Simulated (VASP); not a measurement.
Here is a VASP 6.6.1 calculation.

File POSCAR:

```
GaAs
1.0
    0.0000000000      2.8330850947      2.8330850947
    2.8330850947      0.0000000000      2.8330850947
    2.8330850947      2.8330850947      0.0000000000
Ga As
1 1
Direct
    0.0000000000      0.0000000000      0.0000000000
    0.2500000000      0.2500000000      0.2500000000
```

INCAR.step1

```
SYSTEM = GaAs
PREC = Accurate
ENCUT = 500
EDIFF = 1E-8
ISMEAR = 0
SIGMA = 0.01
LREAL = .FALSE.
LASPH = .TRUE.
NELM = 100
ALGO = Normal
LWAVE = .TRUE.
LCHARG = .FALSE.
GGA = PE
```

The input INCAR.step2:

```
SYSTEM = GaAs
PREC = Accurate
ENCUT = 500
EDIFF = 1E-8
ISMEAR = 0
SIGMA = 0.01
LREAL = .FALSE.
LASPH = .TRUE.
NELM = 1
ALGO = Exact
LWAVE = .TRUE.
LCHARG = .FALSE.
GGA = PE
NBANDS = 99
LOPTICS = .TRUE.
ISTART = 1
```

File INCAR.step3:

```
SYSTEM = GaAs
PREC = Accurate
ENCUT = 500
EDIFF = 1E-8
ISMEAR = 0
SIGMA = 0.01
LREAL = .FALSE.
LASPH = .TRUE.
ALGO = EVGW0
LWAVE = .FALSE.
LCHARG = .FALSE.
GGA = PE
NELMGW = 1
NBANDS = 99
ENCUTGW = 60.0
NOMEGA = 48
PRECFOCK = Fast
ISTART = 1
NBANDSGW = 17
```

The input KPOINTS:

```
Automatic mesh
0
G
  4 4 4
  0 0 0
```

Potentials or basis: VASP PAW PBE potentials, release 64 (Ga_d_GW, As_GW).

Launch:

```sh
$ cat potpaw_PBE.64/Ga_d_GW/POTCAR potpaw_PBE.64/As_GW/POTCAR > POTCAR
$ cp INCAR.step1 INCAR
$ mpirun -np 1 vasp_std > vasp.out
$ cp INCAR.step2 INCAR
$ mpirun -np 1 vasp_std > vasp.out
$ cp INCAR.step3 INCAR
$ mpirun -np 1 vasp_std > vasp.out
```

Question: Estimate the quasiparticle gap.

Answer: 1.33 eV.

Question: Predict the least direct quasiparticle gap.

Answer: 1.33 eV.

Question: Predict the least direct gap of the starting levels on the mesh.

Answer: 0.45 eV.

Caveat: the k points lie up to 0.48 Å⁻¹ apart; screening cutoff and mesh are small and nothing is extrapolated, so the quasiparticle values aren't converged.

Time and hardware: the VASP run behind this (2 atoms in its input) took 2.1 min of wall time on one MPI rank of Intel Xeon Platinum 8559C (Emerald Rapids). The host was shared with other jobs, which can slow a run.

A closer look at the VASP input:

There is a warning in the output of the VASP run above:

```
Automatic setting of frequency mesh for GW failed. Frequency mesh
properly not suitable for determining QP energies. Consider
increasing number of kpoints.
```

The frequency grid, with NOMEGA = 48 and OMEGAMAX left to VASP, is too coarse for a Kohn–Sham gap of 0.45 eV. The warning speaks of k-points, but it appears when OMEGAMAX/NOMEGA is more than about half the Kohn–Sham gap, and a denser frequency grid ends it on the same k mesh.

The run was repeated with these lines in the INCAR, all else as before:

```
NOMEGA = 144
OMEGAMAX = 30
```

The warning no longer appears. A third run, with NOMEGA = 240, tests whether that is enough.

|  | first run | second run | third run |
| --- | --- | --- | --- |
| quasiparticle gap (eV) | 1.33 | 1.32 | 1.30 |

Here the coarse grid did little harm: the three gaps lie within 0.03 eV. That could only be known by checking. The k mesh, the bands and the response cutoff are unchanged, so this says nothing about their convergence.

All runs used VASP 6.6.1, the later ones in a build with local bug fixes that don't change this comparison. The second took 182 s on one core of an Intel Xeon Platinum 8375C, on a shared host.
